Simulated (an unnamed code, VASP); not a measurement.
# Cross-check of ZnInGaO4 between VASP and the unnamed code, part 2 of 2

Wanted: the spread between two codes on one cell, functional and k mesh. The cell is taken from a series of runs on this material, whose earlier steps may have relaxed, scaled, displaced or heated it; both programs get it as it stands.

VASP 6.6.1 and the unnamed code.

So far: The structure; the unnamed code: G0W0 gap, PBE.

### Step 3. VASP: G0W0 gap, PBE

Level of this step: G0W0 on PBE; plane waves and PAW (Zn_sv_GW, In_d_GW, Ga_d_GW, O_GW) (VASP).

The same cell, functional and mesh now go to VASP, with its own data sets.

Lines of VASP's logs that name or quote its potential files are left out.

The run reads the wave functions of an earlier VASP run, which isn't shown here.

The input, INCAR:

```
SYSTEM = ZnInGaO4
PREC = Accurate
ENCUT = 440
ISMEAR = 0
SIGMA = 0.01
LREAL = .FALSE.
GGA = PE
NBANDS = 368
ALGO = EVGW0
NELMGW = 1
ENCUTGW = 140
NOMEGA = 64
PRECFOCK = Fast
NBANDSGW = 48
LWAVE = .FALSE.
LCHARG = .FALSE.
```

The input, POSCAR:

```
ZnInGaO4
1.0
    1.6131137932      0.9313316827      8.7134054620
   -1.6131137932      0.9313316827      8.7134054620
    0.0000000000     -1.8626633654      8.7134054620
Zn In Ga O
1 1 1 4
Direct
    0.2199916822      0.2199916822      0.2199916822
    0.0031379977      0.0031379977      0.0031379977
    0.7872215451      0.7872215451      0.7872215451
    0.2943472572      0.2943472572      0.2943472572
    0.7119068961      0.7119068961      0.7119068961
    0.1204615994      0.1204615994      0.1204615994
    0.8629340225      0.8629340225      0.8629340225
```

The input, KPOINTS:

```
Automatic mesh
0
Gamma
6 6 6
0 0 0
```

The projector-augmented-wave data sets are Zn_sv_GW, In_d_GW, Ga_d_GW and O_GW (PBE family, release 64).

Started as:

```bash
$ mpirun -np 16 vasp_std
```

Numbers of over 12 decimals in the logs are rounded to 6 here.

Output:

```text
[banner, memory and clock lines left out]
running   16 mpi-ranks, on    1 nodes
 distrk:  each k-point on   16 cores,    1 groups
 distr:  one band on    1 cores,   16 groups

 POSCAR found type information on POSCAR ZnInGaO
 POSCAR found :  4 types and       7 ions
|                                                                             |
|           W    W    AA    RRRRR   N    N  II  N    N   GGGG   !!!           |
|           W    W   A  A   R    R  NN   N  II  NN   N  G    G  !!!           |
|           W    W  A    A  R    R  N N  N  II  N N  N  G       !!!           |
|           W WW W  AAAAAA  RRRRR   N  N N  II  N  N N  G  GGG   !            |
|           WW  WW  A    A  R   R   N   NN  II  N   NN  G    G                |
|           W    W  A    A  R    R  N    N  II  N    N   GGGG   !!!           |
|                                                                             |
|     For optimal performance we recommend to set                             |
|       NCORE = 2 up to number-of-cores-per-socket                            |
|     NCORE specifies how many cores store one orbital (NPAR=cpu/NCORE).      |
|     This setting can greatly improve the performance of VASP for DFT.       |
|     The default, NCORE=1 might be grossly inefficient on modern             |
|     multi-core architectures or massively parallel machines. Do your [...]  |
|     Unfortunately you need to use the default for GW and RPA                |
|     calculations (for HF NCORE is supported but not extensively tested      |
|     yet).                                                                   |
|                                                                             |

|                                                                             |
|           W    W    AA    RRRRR   N    N  II  N    N   GGGG   !!!           |
|           W    W   A  A   R    R  NN   N  II  NN   N  G    G  !!!           |
|           W    W  A    A  R    R  N N  N  II  N N  N  G       !!!           |
|           W WW W  AAAAAA  RRRRR   N  N N  II  N  N N  G  GGG   !            |
|           WW  WW  A    A  R   R   N   NN  II  N   NN  G    G                |
|           W    W  A    A  R    R  N    N  II  N    N   GGGG   !!!           |
|                                                                             |
|     The default for ENCUTGWSOFT is different in this version of VASP.       |
|     please manually set ENCUTGWSOFT =140 in the INCAR file.                 |
|                                                                             |

 LDA part: xc-table for (Slater+PW92), standard interpolation
 found WAVECAR, reading the header
 POSCAR, INCAR and KPOINTS ok, starting setup
 FFT: planning ... GRIDC
 FFT: planning ... GRID_SOFT
 FFT: planning ... GRID
 reading WAVECAR
 the WAVECAR file was read successfully
 initial charge from wavefunction

 The Fermi energy was updated, please check that it is located mid-gap
 values below the HOMO (VB) or above the LUMO (CB) will cause erroneous energies
 E-fermi :   5.0348

 calculate exact exchange contribution
 the WAVEDER file was read successfully
|                                                                             |
|           W    W    AA    RRRRR   N    N  II  N    N   GGGG   !!!           |
|           W    W   A  A   R    R  NN   N  II  NN   N  G    G  !!!           |
|           W    W  A    A  R    R  N N  N  II  N N  N  G       !!!           |
|           W WW W  AAAAAA  RRRRR   N  N N  II  N  N N  G  GGG   !            |
|           WW  WW  A    A  R   R   N   NN  II  N   NN  G    G                |
|           W    W  A    A  R    R  N    N  II  N    N   GGGG   !!!           |
|                                                                             |
|     Automatic setting of frequency mesh for GW failed. Frequency mesh       |
|     properly not suitable for determining QP energies. Consider             |
|     increasing number of kpoints.                                           |
|                                                                             |

energies w=
    0.000    0.000    1.326    0.000    2.649    0.000    3.967    0.000
    5.276    0.000    6.575    0.000    7.862    0.000    9.134    0.000
   10.391    0.000   11.631    0.000   12.855    0.000   14.063    0.000
   15.254    0.000   16.430    0.000   17.591    0.000   18.738    0.000
   19.873    0.000   20.998    0.000   22.113    0.000   23.221    0.000
   24.324    0.000   25.424    0.000   26.523    0.000   27.624    0.000
   28.729    0.000   29.840    0.000   30.961    0.000   32.094    0.000
   33.242    0.000   34.410    0.000   35.599    0.000   36.816    0.000
   38.062    0.000   39.344    0.000   40.667    0.000   42.036    0.000
   43.458    0.000   44.940    0.000   46.490    0.000   48.117    0.000
   49.832    0.000   51.647    0.000   53.577    0.000   55.637    0.000
   57.847    0.000   60.230    0.000   62.813    0.000   65.628    0.000
   68.716    0.000   72.123    0.000   75.910    0.000   80.152    0.000
   84.942    0.000   90.402    0.000   96.689    0.000  104.015    0.000
  112.662    0.000  123.031    0.000  135.690    0.000  151.489    0.000
[...]
|.........|.........|.........|.........|.........|.........|.........|.........
 performed      34233000 updates of chi_q(r,r)
 total number of BLAS operations      23512.44 Gflops
[... 26 lines left out ...]
 performed     115611000 updates of chi_q(r,r)
 total number of BLAS operations      80572.98 Gflops
NQ=  12   -0.3333    0.3333    0.0000,
|.........|.........|.........|.........|.........|.........|.........|.........
 performed     126157000 updates of chi_q(r,r)
 total number of BLAS operations      88524.67 Gflops
NQ=  13    0.5000    0.5000    0.0000,
|.........|.........|.........|.........|.........|.........|.........|.........
 performed     134053000 updates of chi_q(r,r)
 total number of BLAS operations      93837.46 Gflops
NQ=  14    0.1667    0.1667    0.1667,
|.........|.........|.........|.........|.........|.........|.........|.........
 performed     141066000 updates of chi_q(r,r)
 total number of BLAS operations      98853.45 Gflops
NQ=  15    0.3333    0.1667    0.1667,
|.........|.........|.........|.........|.........|.........|.........|.........
 performed     151152000 updates of chi_q(r,r)
 total number of BLAS operations     105686.77 Gflops
NQ=  16    0.5000    0.1667    0.1667,
|.........|.........|.........|.........|.........|.........|.........|.........
 performed     161238000 updates of chi_q(r,r)
 total number of BLAS operations     112852.80 Gflops
NQ=  17   -0.3333    0.1667    0.1667,
|.........|.........|.........|.........|.........|.........|.........|.........
 performed     171324000 updates of chi_q(r,r)
 total number of BLAS operations     119922.97 Gflops
NQ=  18   -0.1667    0.1667    0.1667,
|.........|.........|.........|.........|.........|.........|.........|.........
 performed     181410000 updates of chi_q(r,r)
 total number of BLAS operations     126993.13 Gflops
NQ=  19    0.3333    0.3333    0.1667,
|.........|.........|.........|.........|.........|.........|.........|.........
 performed     191496000 updates of chi_q(r,r)
 total number of BLAS operations     133920.71 Gflops
NQ=  20    0.5000    0.3333    0.1667,
|.........|.........|.........|.........|.........|.........|.........|.........
 performed     204161000 updates of chi_q(r,r)
 total number of BLAS operations     142738.65 Gflops
NQ=  21   -0.3333    0.3333    0.1667,
|.........|.........|.........|.........|.........|.........|.........|.........
 performed     216826000 updates of chi_q(r,r)
 total number of BLAS operations     151736.84 Gflops
NQ=  22   -0.1667    0.3333    0.1667,
|.........|.........|.........|.........|.........|.........|.........|.........
 performed     229491000 updates of chi_q(r,r)
 total number of BLAS operations     160856.22 Gflops
NQ=  23    0.5000    0.5000    0.1667,
|.........|.........|.........|.........|.........|.........|.........|.........
 performed     239577000 updates of chi_q(r,r)
 total number of BLAS operations     167456.74 Gflops
NQ=  24   -0.3333    0.5000    0.1667,
|.........|.........|.........|.........|.........|.........|.........|.........
 performed     252242000 updates of chi_q(r,r)
 total number of BLAS operations     176515.43 Gflops
NQ=  25   -0.1667    0.5000    0.1667,
|.........|.........|.........|.........|.........|.........|.........|.........
 performed     263212000 updates of chi_q(r,r)
 total number of BLAS operations     184732.97 Gflops
NQ=  26   -0.3333   -0.3333    0.1667,
|.........|.........|.........|.........|.........|.........|.........|.........
 performed     273298000 updates of chi_q(r,r)
 total number of BLAS operations     191947.18 Gflops
NQ=  27    0.3333    0.3333    0.3333,
|.........|.........|.........|.........|.........|.........|.........|.........
 performed     280311000 updates of chi_q(r,r)
 total number of BLAS operations     196665.75 Gflops
NQ=  28    0.5000    0.3333    0.3333,
|.........|.........|.........|.........|.........|.........|.........|.........
 performed     290397000 updates of chi_q(r,r)
 total number of BLAS operations     203452.19 Gflops
NQ=  29   -0.3333    0.3333    0.3333,
|.........|.........|.........|.........|.........|.........|.........|.........
 performed     300483000 updates of chi_q(r,r)
 total number of BLAS operations     210427.14 Gflops
NQ=  30    0.5000    0.5000    0.3333,
|.........|.........|.........|.........|.........|.........|.........|.........
 performed     310569000 updates of chi_q(r,r)
 total number of BLAS operations     217307.51 Gflops
NQ=  31   -0.3333    0.5000    0.3333,
|.........|.........|.........|.........|.........|.........|.........|.........
 performed     321539000 updates of chi_q(r,r)
 total number of BLAS operations     224790.32 Gflops
NQ=  32    0.5000    0.5000    0.5000,
|.........|.........|.........|.........|.........|.........|.........|.........
 performed     327704000 updates of chi_q(r,r)
 total number of BLAS operations     228657.29 Gflops
 resolving degeneracies of screened two electron integrals

 calculate QP shifts <psi_nk| G(iteration)W_0 |psi_nk>: iteration 1
 entering main loop
```

Hardware: 16 MPI ranks of AMD EPYC 9R45 (Zen 5), shared host.

OUTCAR, selected parts (step 3):

```text
ion  position               nearest neighbor table
   1  0.220  0.220  0.220-   4 1.94   7 1.96   7 1.96   7 1.96
   2  0.003  0.003  0.003-   5 2.16   5 2.16   5 2.16   4 2.16   4 2.16   4 2.16
   3  0.787  0.787  0.787-   6 1.86   6 1.86   6 1.86   5 1.97   7 1.98
   4  0.294  0.294  0.294-   1 1.94   2 2.16   2 2.16   2 2.16
   5  0.712  0.712  0.712-   3 1.97   2 2.16   2 2.16   2 2.16
   6  0.120  0.120  0.120-   3 1.86   3 1.86   3 1.86
   7  0.863  0.863  0.863-   1 1.96   1 1.96   1 1.96   3 1.98

  LATTYP: Found a trigonal (rhomboedric) cell.
 ALAT       =     8.9102721372
 COS(alpha) =     0.9344491891

 Subroutine GETGRP returns: Found  6 space group operations
 (whereof  6 operations were pure point group operations)

The static configuration has the point symmetry C_3v.

 Found     32 irreducible k-points:

   k-points           NKPTS =     32   k-points in BZ     NKDIM =    216   number of bands    NBANDS=    368

   dimension x,y,z NGX =    64 NGY =   64 NGZ =   64
   dimension x,y,z NGXF=   128 NGYF=  128 NGZF=  128

   ENCUT  =  440.0 eV  32.34 Ry    5.69 a.u.  15.24 15.24 15.24*2*pi/ulx,y,z

   NELECT =      70.0000    total number of electrons

  energy-cutoff  :      440.00
  volume of cell :       78.54
      direct lattice vectors                 reciprocal lattice vectors
     1.613113793  0.931331683  8.713405462     0.309959534  0.178955221  0.038255230
    -1.613113793  0.931331683  8.713405462    -0.309959534  0.178955221  0.038255230
     0.000000000 -1.862663365  8.713405462     0.000000000 -0.357910441  0.038255230

 k-points in reciprocal lattice and weights: Automatic mesh
   0.00000000  0.00000000  0.00000000       0.005
   0.16666667  0.00000000  0.00000000       0.028
   0.33333333 -0.00000000  0.00000000       0.028
   0.50000000 -0.00000000  0.00000000       0.014
   0.16666667  0.16666667  0.00000000       0.028
   0.33333333  0.16666667  0.00000000       0.056
   0.50000000  0.16666667 -0.00000000       0.056
  -0.33333333  0.16666667 -0.00000000       0.056
  -0.16666667  0.16666667  0.00000000       0.028
[...]
-0.33333333  0.50000000  0.33333333       0.028
   0.50000000  0.50000000  0.50000000       0.005

 E-fermi :   5.0348

 QP shifts <psi_nk| G(iteration)W_0 |psi_nk>: iteration 1
 for sc-GW calculations column KS-energies equals QP-energies in previous step
 and V_xc(KS)=  KS-energies - (<T + V_ion + V_H > + <T+V_H+V_ion>^1  + <V_x>^1)
 k-point   1 :       0.0000    0.0000    0.0000
  band No.  KS-energies  QP-energies   sigma(KS)   V_xc(KS)     V^pw_x(r,r')   Z            occupation Imag(sigma)
    ...
     32       3.5129       2.5502     -21.2260     -19.9817     -25.3779       0.7737       2.0000       0.4905
     33       3.7129       2.6785     -23.1402     -21.8051     -27.5389       0.7747       2.0000       0.4763
     34       4.3664       3.0841     -25.7394     -24.0914     -30.6868       0.7781       2.0000       0.4848
     35       4.3664       3.0841     -25.7394     -24.0914     -30.6868       0.7781       2.0000       0.4848
     36       5.7031       6.4121     -12.4567     -13.3016      -9.3664       0.8391       0.0000      -0.2202
     37       8.8209       9.9788     -14.2848     -15.7014     -10.9538       0.8174       0.0000      -0.3092
     38       9.4104      10.5554     -13.7809     -15.1744     -10.2451       0.8217       0.0000      -0.3228
     39      10.3021      11.0349      -9.9121     -10.7785      -5.8514       0.8458       0.0000      -0.3299
    ...

 k-point   2 :       0.1667    0.0000    0.0000
  band No.  KS-energies  QP-energies   sigma(KS)   V_xc(KS)     V^pw_x(r,r')   Z            occupation Imag(sigma)
    ...
     32       3.4744       2.1857     -24.3724     -22.7132     -29.1143       0.7767       2.0000       0.5015
     33       3.4860       2.5194     -21.3032     -20.0532     -25.4834       0.7732       2.0000       0.4936
     34       3.8824       2.7145     -23.7192     -22.2149     -28.3839       0.7764       2.0000       0.4943
     35       4.1451       2.8593     -25.3614     -23.7048     -30.2905       0.7762       2.0000       0.4931
     36       7.2353       8.1389     -14.0152     -15.1111     -11.0998       0.8246       0.0000      -0.2358
     37       9.2705      10.4628     -13.9445     -15.4019     -10.3818       0.8181       0.0000      -0.3308
     38       9.9867      11.1771     -13.7315     -15.1839     -10.0528       0.8196       0.0000      -0.3474
     39      11.3477      12.2305     -10.6284     -11.6799      -6.4957       0.8395       0.0000      -0.3577
    ...

 k-point   3 :       0.3333   -0.0000    0.0000
  band No.  KS-energies  QP-energies   sigma(KS)   V_xc(KS)     V^pw_x(r,r')   Z            occupation Imag(sigma)
    ...
     32       3.2504       2.0810     -22.4058     -20.8989     -26.9288       0.7760       2.0000       0.5149
     33       3.3253       2.1740     -22.3892     -20.9038     -26.8572       0.7751       2.0000       0.5112
     34       3.6318       2.4513     -23.4431     -21.9203     -28.1289       0.7752       2.0000       0.5020
     35       3.8012       2.6584     -23.5104     -22.0342     -28.1344       0.7741       2.0000       0.4983
     36       9.3172      10.4553     -13.3144     -14.6959      -9.6583       0.8238       0.0000      -0.3237
     37       9.8834      11.0026     -12.7496     -14.1058      -8.8532       0.8253       0.0000      -0.3457
     38      10.6391      11.7018     -12.4572     -13.7405      -8.5379       0.8281       0.0000      -0.3620
     39      12.4522      13.5312     -11.0166     -12.3087      -6.6696       0.8351       0.0000      -0.4036
    ...

 k-point   4 :       0.5000   -0.0000    0.0000
  band No.  KS-energies  QP-energies   sigma(KS)   V_xc(KS)     V^pw_x(r,r')   Z            occupation Imag(sigma)
    ...
     32       2.9722       1.8865     -21.0134     -19.6128     -25.3307       0.7752       2.0000       0.5206
     33       3.1135       1.8579     -22.7969     -21.1783     -27.4146       0.7758       2.0000       0.5264
     34       3.7374       2.6886     -22.5154     -21.1587     -26.9363       0.7730       2.0000       0.4942
     35       3.7969       2.6409     -23.6234     -22.1346     -28.2775       0.7765       2.0000       0.4903
     36       9.7450      10.6943     -11.3046     -12.4372      -7.3083       0.8381       0.0000      -0.3288
     37      10.5377      11.7176     -12.6403     -14.0660      -8.5841       0.8276       0.0000      -0.3532
     38      11.0185      12.0292     -11.4957     -12.7058      -7.3986       0.8352       0.0000      -0.3631
     39      11.6745      12.6543     -11.9384     -13.1213      -7.9501       0.8283       0.0000      -0.3968
    ...

[... 4 further parts left out ...]
```

### Step 4. Comparison

Known differences besides the potentials themselves: fixed occupations in the unnamed code, narrow Gaussian smearing in VASP; the data sets hold 62 valence electrons in the unnamed code (on its PAW soft_1 files) and 70 in VASP; the cutoff is 420 eV in the unnamed code and 440 eV in VASP; VASP leaves aspherical gradient terms in its spheres out (LASPH is not set), the unnamed code keeps them; the unnamed code integrates over frequency by contour deformation, VASP on a grid of NOMEGA points; the unnamed code's G0W0 levels solve the quasiparticle equation, VASP's are linearised. Total energies have different zeros and are not compared.

Compared:

| quantity | unnamed code | VASP | difference |
| --- | --- | --- | --- |
| G0W0 gap on the mesh (eV) | 3.04 | 3.33 | -0.29 |
| Kohn-Sham gap under it (eV) | 1.34 | 1.34 | 0.00 |

VASP's log warns that its frequency grid doesn't suit quasiparticle energies on this mesh.

### Step 5. What came out

```yaml
difference_in_g0w0_gap_on_the_mesh_g0w0_gap_pbe: -0.29 eV
```

What this shows: The difference in G0W0 gap on the mesh is -0.29 eV (G0W0 gap, PBE). The data sets hold unlike numbers of valence electrons (62 in the unnamed code and 70 in VASP), so part of the differences may come from the potentials. What causes the difference of the G0W0 gap, PBE pair stays open here. How closely two codes agree says nothing of how well the functional describes the real material.

### Rerun on a finer frequency grid

The log of VASP's run of step 3 holds a warning that should have been acted on:

```text
|     Automatic setting of frequency mesh for GW failed. Frequency mesh       |
|     properly not suitable for determining QP energies. Consider             |
|     increasing number of kpoints.                                           |
```

NOMEGA = 64 has to cover frequencies up to 291 eV, and near 10 eV its points are 1.26 eV apart. Its first step, 1.33 eV, is too large beside a starting gap of 1.34 eV. The warning suggests more k points, but the grid itself can be refined on the same mesh. Unless CSHIFT is set, fewer frequencies also mean a wider broadening of the response, and a wide broadening shifts the quasiparticle levels.

The rerun takes more frequencies, sets the end of the grid's dense part (OMEGAMAX), and fixes CSHIFT so that grid and broadening can be tested one at a time. After a fresh ground state and empty bands, the GW step runs with these changes:

```diff
-NOMEGA = 64
+NOMEGA = 384
+MAXMEM = 1400
+OMEGAMAX = 30
+CSHIFT = 0.2
```

MAXMEM only caps each rank's memory. The series that tests it:

| run | NOMEGA | OMEGAMAX (eV) | CSHIFT (eV) | spacing near 10 eV (eV) | grid warning | gap (eV) |
| --- | --- | --- | --- | --- | --- | --- |
| first run | 64 | default | default | 1.26 | yes | 3.327 |
| the same again | 64 | default | default | 1.26 | yes | 3.327 |
| test | 192 | 30 | 0.4 | 0.30 | no | 3.026 |
| test | 192 | 30 | 0.2 | 0.30 | no | 3.008 |
| rerun | 384 | 30 | 0.2 | 0.15 | no | 3.009 |

Doubling the grid from 192 to 384 points moves the gap by 1 meV, and the warning is gone. Halving the broadening from 0.4 to 0.2 eV moves it by 18 meV. The rerun is thus converged in the frequency integration to about 0.02 eV. The first run was on 16 MPI ranks of AMD EPYC 9R45 (Zen 5), shared host. The new runs used another build of VASP 6.6.1, on 23 MPI ranks of AMD EPYC (Zen 4) in a virtual machine, shared host.

The quasiparticle gap on this mesh is 3.01 eV, not 3.33 eV: the first grid put it 0.32 eV (11 %) too high. The GW correction to the starting gap is +1.67 eV in place of +1.99 eV. The smallest direct gap goes from 3.33 to 3.01 eV. Any other number that rests on VASP's first quasiparticle levels is still that of the coarse grid. Convergence in the bands, the response cutoff and the k mesh is a separate matter, which this test doesn't settle.

Beside the unnamed code, whose run is unchanged:

| quantity (eV) | unnamed code | VASP, first | VASP, rerun | difference, first | difference, rerun |
| --- | --- | --- | --- | --- | --- |
| G0W0 gap | 3.04 | 3.33 | 3.01 | -0.29 | +0.03 |

The two programs' G0W0 gaps were 0.29 eV apart, and now are 0.03 eV apart. Most of the first difference came from VASP's frequency grid.

[Lines on the potential files, build, host, timing and source positions are cut from VASP's logs without a mark.]

[Logs are printed without paths, hosts, clocks, repeated set-up lines and the standing remarks that a program may print on its own settings, such as how far it seeks lower states.]

[Hosts, paths, dates, database ids (printed as entryN), source tags and the programs' standing remarks are cut or masked in the printed files.]

[VASP runs that did not converge can be left out without a line of their own.]
